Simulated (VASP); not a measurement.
# Si3Ge (P-6m2) in VASP: a series of runs, part 3 of 3

VASP 6.6.1. Earlier steps stand in the parts before.

## (4) Relaxation of cell and atoms, PBE

This run uses another cell than the first one, of 16.22 Å³/atom, 1.021 times its volume.

Input file INCAR:

```
PREC = Accurate
ENCUT = 500
EDIFF = 1E-7
ISMEAR = 0
SIGMA = 0.1
LREAL = F
LASPH = T
NELM = 120
ALGO = Normal
ISIF = 3
LWAVE = F
LCHARG = F
GGA = PE
IBRION = 2
NSW = 90
EDIFFG = -0.04
GGA_COMPAT = F
NELMIN = 4
```

Input file KPOINTS:

```
regular mesh
0
Gamma
  6 6 2
```

Input file POSCAR:

```
Si3Ge
1.0
    2.7839507500      0.0000000000      0.0000000000
   -1.3919753700      2.4109720700      0.0000000000
    0.0000000000      0.0000000000      9.6651072500
Si Ge
3 1
Direct
    0.6666666700      0.3333333300      0.2500000000
    0.6666666700      0.3333333300      0.7500000000
    0.3333333300      0.6666666700      0.5000000000
    0.3333333300      0.6666666700      0.0000000000
```

Potentials or basis: VASP PAW PBE potentials, release 64 (Si, Ge_d).

On the command line:

```
$ cat potpaw_PBE.64/Si/POTCAR potpaw_PBE.64/Ge_d/POTCAR > POTCAR
$ mpirun -np 1 vasp_std > vasp.out
```

OUTCAR:

```text
PREC = Accurate
   ENCUT = 500
   EDIFF = 1E-7
   ISMEAR = 0
   LREAL = F
   LASPH = T
   NELM = 120
   ISIF = 3
   GGA = PE
   IBRION = 2
   NSW = 90
   EDIFFG = -0.04
   NELMIN = 4

 ion  position               nearest neighbor table
   1  0.667  0.333  0.250-   3 2.90   4 2.90   3 2.90   4 2.90   3 2.90   4 2.90
   2  0.667  0.333  0.750-   3 2.90   4 2.90   3 2.90   4 2.90   3 2.90   4 2.90
   3  0.333  0.667  0.500-   1 2.90   2 2.90   1 2.90   2 2.90   1 2.90   2 2.90
   4  0.333  0.667  0.000-   1 2.90   2 2.90   1 2.90   2 2.90   1 2.90   2 2.90

  LATTYP: Found a hexagonal cell.
 ALAT       =     2.7839507500
 C/A-ratio  =     3.4717235030

  Lattice vectors:

 A1 = (   2.7839507500,   0.0000000000,   0.0000000000)
 A2 = (  -1.3919753700,   2.4109720700,   0.0000000000)
 A3 = (   0.0000000000,   0.0000000000,   9.6651072500)

[... 276 lines left out ...]
  free  energy   TOTEN  =       -18.6336332174 eV

  energy  without entropy=      -18.6262030002  energy(sigma->0) =      -18.62991811

[... ionic steps 4 to 10 ...]

--------------------------------------- Ionic step       11  -------------------------------------------

 number of electron      25.9999994 magnetization

------------------------ aborting loop because EDIFF is reached ----------------------------------------
[... 71 lines left out ...]
--------------------------------------- Ionic step       13  -------------------------------------------

 number of electron      25.9999995 magnetization

 Free energy of the ion-electron system (eV)
  ---------------------------------------------------
  ext. energy  EPLUGINS =         0.00000000
  ---------------------------------------------------
  free energy    TOTEN  =       -18.75627979 eV

  energy without entropy =      -18.74916227  energy(sigma->0) =      -18.75272103

 E-fermi :   9.1285     XC(G=0): -11.1556

 val. band max:        9.1187179448   @ k =   0.3333  -0.0000   0.5000
 cond. band min:       9.2193934342   @ k =   0.1667   0.1667   0.0000
 fundamental gap:      0.1006754894
 Fermi energy:         9.1284783557

 k-point     1 :       0.0000    0.0000    0.0000
  band No.  band energies     occupation
      1     -16.0091      2.00000
      2     -16.0091      2.00000
      3     -16.0075      2.00000
      4     -15.9035      2.00000
      5     -15.9035      2.00000
      6      -5.0521      2.00000
[... 300 lines left out ...]
  FREE ENERGIE OF THE ION-ELECTRON SYSTEM (eV)
  ---------------------------------------------------
  free  energy   TOTEN  =       -18.7562797924 eV

  energy  without entropy=      -18.7491622732  energy(sigma->0) =      -18.75272103

 reached required accuracy - stopping structural energy minimisation
```

OSZICAR:

```text
N       E                     dE             d eps       ncg     rms          rms(c)
DAV:   1     0.139191183976E+03    0.13919E+03   -0.12071E+04   476   0.270E+03
DAV:   2    -0.239983729368E+01   -0.14159E+03   -0.13795E+03   500   0.467E+02
DAV:   3    -0.179503481259E+02   -0.15551E+02   -0.14719E+02   652   0.108E+02
[... 133 lines left out ...]
DAV:   4    -0.187563013437E+02    0.18400E-03   -0.45314E-04   730   0.171E-01    0.292E-02
DAV:   5    -0.187562796887E+02    0.21655E-04   -0.62418E-05   648   0.108E-01    0.195E-02
DAV:   6    -0.187562795298E+02    0.15891E-06   -0.95760E-06   642   0.522E-02    0.469E-03
DAV:   7    -0.187562798033E+02   -0.27348E-06   -0.77956E-07   633   0.113E-02    0.155E-03
DAV:   8    -0.187562797924E+02    0.10880E-07   -0.74529E-08   267   0.338E-03
  13 F= -.18756280E+02 E0= -.18752721E+02  d E =-.423068E-03
```

CONTCAR:

```text
Si3Ge
   1.00000000000000
     2.8264737330618703    0.0000000000814104    0.0000000000000000
    -1.4132368613840602    2.4477980534318915   -0.0000000000000000
     0.0000000000000000   -0.0000000000000000    9.1698117398732197
  Si              Ge
     3     1
Direct
     0.6666666699999979    0.3333333300000021    0.2703891596775190
     0.6666666699999979    0.3333333300000021    0.7296108403224810
     0.3333333300000021    0.6666666699999979    0.5000000000000000
     0.3333333300000021    0.6666666699999979    0.0000000000000000

  0.00000000E+00  0.00000000E+00  0.00000000E+00
  0.00000000E+00  0.00000000E+00  0.00000000E+00
  0.00000000E+00  0.00000000E+00  0.00000000E+00
  0.00000000E+00  0.00000000E+00  0.00000000E+00
```

Wall time 2.6 min (1 thread of Intel Xeon Platinum 8375C at 2.90GHz (Ice Lake), shared host); peak memory 0.17 GiB.

Results:

```
Free energy                            : -18.7563 eV
Relaxed volume                         : 15.86 Å³/atom
Relaxed cell                           : a = 2.826 Å, b = 2.826 Å, c = 9.170 Å, α = 90.00°, β = 90.00°, γ = 120.00°
Space group after relaxing (to 0.05 Å) : P-6m2 (No. 187)
Energy gained by relaxing              : 71.0 meV/atom
Ionic steps                            : 13
Pressure after relaxing                : 0.0 GPa
```

Step by step:
| step | energy change (eV) | largest force (eV/Å) | pressure (GPa) | volume (Å³) |
| --- | --- | --- | --- | --- |
| 1 | 0.0000 | 0.4892 | -0.77 | 64.87 |
| 2 | -0.1686 | 0.4961 | -0.86 | 64.07 |
| 3 | -0.1614 | 0.4225 | 0.59 | 63.00 |
| 4 | -0.2131 | 0.4817 | -0.60 | 63.57 |
| 5 | -0.2385 | 0.3578 | 0.31 | 62.86 |
| 6 | -0.2540 | 0.1504 | 1.98 | 61.76 |
| 7 | -0.2712 | 0.1497 | 0.74 | 62.65 |
| 8 | -0.2803 | 0.1376 | -0.22 | 63.56 |
| 9 | -0.2806 | 0.0959 | -0.65 | 63.98 |
| 10 | -0.2808 | 0.1142 | -0.48 | 63.80 |
| 11 | -0.2835 | 0.0227 | -0.39 | 63.79 |
| 12 | -0.2836 | 0.0029 | -0.37 | 63.79 |
| 13 | -0.2840 | 0.0017 | 0.03 | 63.44 |

Final structure:
```cif
data_structure
_symmetry_space_group_name_H-M 'P 1'
_symmetry_Int_Tables_number 1
_cell_length_a 2.8265
_cell_length_b 2.8265
_cell_length_c 9.1698
_cell_angle_alpha 90.000
_cell_angle_beta 90.000
_cell_angle_gamma 120.000
_cell_volume 63.44
loop_
_atom_site_label
_atom_site_type_symbol
_atom_site_fract_x
_atom_site_fract_y
_atom_site_fract_z
_atom_site_occupancy
Si1 Si 0.66667 0.33333 0.27039 1
Si2 Si 0.66667 0.33333 0.72961 1
Si3 Si 0.33333 0.66667 0.50000 1
Ge1 Ge 0.33333 0.66667 0.00000 1
```

Caveat: the k points lie up to 0.43 Å⁻¹ apart in the final cell; the bands computed are all filled at some k points, so no gap is given.

## (5) Single point, PBE

This run uses another cell than the first one, of 15.83 Å³/atom, 0.997 times its volume.

Input file INCAR:

```
SYSTEM = Si3Ge
PREC = Accurate ; ENCUT = 500
EDIFF = 1E-6 ; ISMEAR = 0
SIGMA = 0.1 ; LREAL = .False.
LASPH = .True. ; NELM = 120
ALGO = Normal ; ISIF = 2
LWAVE = .False. ; LCHARG = .False.
GGA = PE ; NBANDS = 21
GGA_COMPAT = .False.
```

Input file KPOINTS:

```
Automatic mesh
0
Gamma
  18 18 6
  0 0 0
```

Input file POSCAR:

```
Si3Ge
1.0
    2.8044478844      0.0000000000      0.0000000000
   -1.4022239422      2.4287231115      0.0000000000
    0.0000000000      0.0000000000      9.2966111599
Si Ge
3 1
Direct
    0.6666666667      0.3333333333      0.2673998144
    0.6666666667      0.3333333333      0.7326001856
    0.3333333333      0.6666666667      0.5000000000
    0.3333333333      0.6666666667      0.0000000000
```

On the command line:

```
$ cat potpaw_PBE.64/Si/POTCAR potpaw_PBE.64/Ge_d/POTCAR > POTCAR
$ mpirun -np 1 vasp_std > vasp.out
```

Wall time 2.8 min (1 thread of Intel Xeon Platinum 8375C at 2.90GHz (Ice Lake), shared host); peak memory 0.29 GiB.

It converged, with:

* Free energy: -18.7495 eV
* Pressure: -0.1 GPa
* Largest force: 0.008 eV/Å
* Band gap on the k mesh: zero (band 13 reaches 16.47 eV, above the bottom of band 14 at 5.94 eV)

Forces on the atoms (eV/Å):
```
Si   0.000  0.000  0.008
Si   0.000  0.000 -0.008
Si   0.000  0.000  0.000
Ge   0.000  0.000  0.000
```

Levels at points of the mesh, in eV from the Fermi level:
```csv
k point,band 9,band 10,band 11,band 12,band 13,band 14,band 15,band 16,band 17,band 18
"(0.00, 0.00, 0.00)",-7.70,-6.42,0.94,1.19,7.48,7.48,8.82,8.82,9.08,9.08
"(0.50, 0.00, 0.00)",-6.39,-5.60,-5.57,-1.76,-1.65,-1.28,0.53,2.91,4.55,4.86
"(0.00, 0.00, 0.50)",-9.56,-3.58,-3.04,5.51,6.52,7.55,7.55,8.50,8.50,9.13
"(0.50, 0.00, 0.50)",-6.62,-4.97,-4.03,-3.88,-3.15,1.53,2.37,2.76,3.02,3.63
```

## (6) Relaxation of cell and atoms, PBE

Input file INCAR:

```
SYSTEM = Si3Ge
PREC = Accurate ; ENCUT = 500
EDIFF = 1E-7 ; ISMEAR = 0
SIGMA = 0.1 ; LREAL = .False.
LASPH = .True. ; NELM = 120
ALGO = Normal ; ISIF = 3
LWAVE = .False. ; LCHARG = .False.
GGA = PE ; IBRION = 2
NSW = 100 ; EDIFFG = -0.01
GGA_COMPAT = .False. ; NELMIN = 4
```

KPOINTS is that of step 5.

Input file POSCAR:

```
Si3Ge
1.0
    2.8277299618      0.0000000000      0.0000000000
   -1.4138649809      2.4488859820      0.0000000000
    0.0000000000      0.0000000000      9.1735832181
Si Ge
3 1
Direct
    0.6666666667      0.3333333333      0.2698660357
    0.6666666667      0.3333333333      0.7301339643
    0.3333333333      0.6666666667      0.5000000000
    0.3333333333      0.6666666667      0.0000000000
```

Potentials or basis: VASP PAW PBE potentials, release 64 (Si, Ge_d).

On the command line:

```
$ cat potpaw_PBE.64/Si/POTCAR potpaw_PBE.64/Ge_d/POTCAR > POTCAR
$ mpirun -np 1 vasp_std > vasp.out
```

Wall time 9.3 min (1 thread of Intel Xeon Platinum 8375C at 2.90GHz (Ice Lake), shared host); peak memory 0.3 GiB.

The run converged. Its results:

```yaml
Free_energy: -18.7495 eV
Relaxed_volume: 15.82 Å³/atom
Relaxed_cell: a = 2.801 Å, b = 2.801 Å, c = 9.312 Å, α = 90.00°, β = 90.00°, γ = 120.00°
Space_group_after_relaxing_to_0.05_Å: P-6m2 (No. 187)
Energy_gained_by_relaxing: 4.1 meV/atom
Ionic_steps: 6
Pressure_after_relaxing: 0.0 GPa
Largest_force_after_relaxing: 0.009 eV/Å
```

Forces on the atoms (eV/Å):
```
Si   0.000  0.000 -0.009
Si   0.000  0.000  0.009
Si   0.000  0.000  0.000
Ge   0.000  0.000  0.000
```

Stress tensor (GPa, compression positive):
```
 0.08  0.00  0.00
 0.00  0.08  0.00
 0.00  0.00 -0.01
```

Step by step:
```
step  energy change (eV)  largest force (eV/Å)  pressure (GPa)  volume (Å³)
   1              0.0000                0.2169           -0.01        63.53
   2             -0.0140                0.0919           -0.17        63.51
   3             -0.0159                0.0325           -0.22        63.51
   4             -0.0161                0.0120           -0.23        63.50
   5             -0.0161                0.0076           -0.23        63.50
   6             -0.0162                0.0092            0.05        63.27
```

Final structure:
```
CELL_PARAMETERS angstrom
2.80097 0.00000 0.00000
-1.40048 2.42571 0.00000
0.00000 0.00000 9.31195
ATOMIC_POSITIONS crystal
Si 0.66667 0.33333 0.26801
Si 0.66667 0.33333 0.73199
Si 0.33333 0.66667 0.50000
Ge 0.33333 0.66667 0.00000
```

Levels at points of the mesh, in eV from the Fermi level:
```
           k point  band 11  band 12  band 13  band 14  band 15  band 16
(0.00, 0.00, 0.00)     0.89     1.16     7.52     7.52     8.87     8.87
(0.50, 0.00, 0.00)    -5.57    -1.77    -1.67    -1.27     0.54     2.94
(0.00, 0.00, 0.50)    -3.06     5.44     6.49     7.58     7.58     8.56
(0.50, 0.00, 0.50)    -4.05    -3.86    -3.14     1.51     2.36     2.75
```

Caveat: the bands computed are all filled at some k points, so no gap is given.

## (7) Summary

```csv
task,cell,k mesh,gap on the mesh (eV),pressure (GPa),relaxed volume (Å³/atom),largest force (eV/Å)
single point,"a = 2.828, b = 2.828, c = 9.174 Å, angles 90.0, 90.0, 120.0°, 4 atoms",6 × 6 × 2,none,0.1,-,0.03
single point,"a = 2.784, b = 2.784, c = 9.665 Å, angles 90.0, 90.0, 120.0°, 4 atoms",6 × 6 × 2,none,-0.8,-,0.49
relaxation of cell and atoms,"relaxed from a = 2.784, b = 2.784, c = 9.665 Å, angles 90.0, 90.0, 120.0°, 4 atoms",6 × 6 × 2,-,0.0,15.86,-
single point,"a = 2.804, b = 2.804, c = 9.297 Å, angles 90.0, 90.0, 120.0°, 4 atoms",18 × 18 × 6,none,-0.1,-,0.01
relaxation of cell and atoms,"relaxed from a = 2.828, b = 2.828, c = 9.174 Å, angles 90.0, 90.0, 120.0°, 4 atoms",18 × 18 × 6,-,0.0,15.82,0.01
```

Alike in all rows: level PBE; potentials or basis VASP PAW PBE potentials, release 64 (Si, Ge_d); no spin polarisation; cutoff (eV) 500; smearing gaussian 0.1 eV.

Caveats: some runs use coarse meshes; the bands computed are all filled at some k points, so no gap is given (some runs).

Total energies depend on the potentials used, so only differences within one code and one set of settings carry meaning.

Follow-up:

There is a warning in the output of one of the VASP runs behind these results (Si3Ge, PBE, 6×6×2 mesh):

```
Your highest band is occupied at some k-points! Unless you are
performing a calculation for an insulator or semiconductor, without
unoccupied bands, you have included TOO FEW BANDS!! Please increase
the parameter NBANDS in file INCAR to ensure that the highest band
is unoccupied at all k-points. It is always recommended to include
a few unoccupied bands to accelerate the convergence of
molecular-dynamics runs (even for insulators or semiconductors),
since the presence of unoccupied bands improves wavefunction
prediction and helps to suppress 'band-crossings'.
```

With 17 bands the highest one wasn't always empty. A run without an empty band can't tell whether further states should be occupied, and if they should, its results are off.

The run was repeated with this line in the INCAR, and nothing else changed:

```
NBANDS = 24
```

The warning no longer appears.

|  | first run | second run |
| --- | --- | --- |
| energy per atom, σ → 0 (eV) | -4.6882 | -4.6882 |
| relaxed volume per atom (Å³) | 15.86 | 15.89 |
| relaxed length of the first cell vector (Å) | 2.826 | 2.829 |
| relaxed length of the third cell vector (Å) | 9.170 | 9.175 |

Here the values hardly move, which could only be known by checking.

Both runs used VASP 6.6.1, the later one in a build with local bug fixes. The second took 69 s on one core of an Intel Xeon 6975P-C, on a shared host.
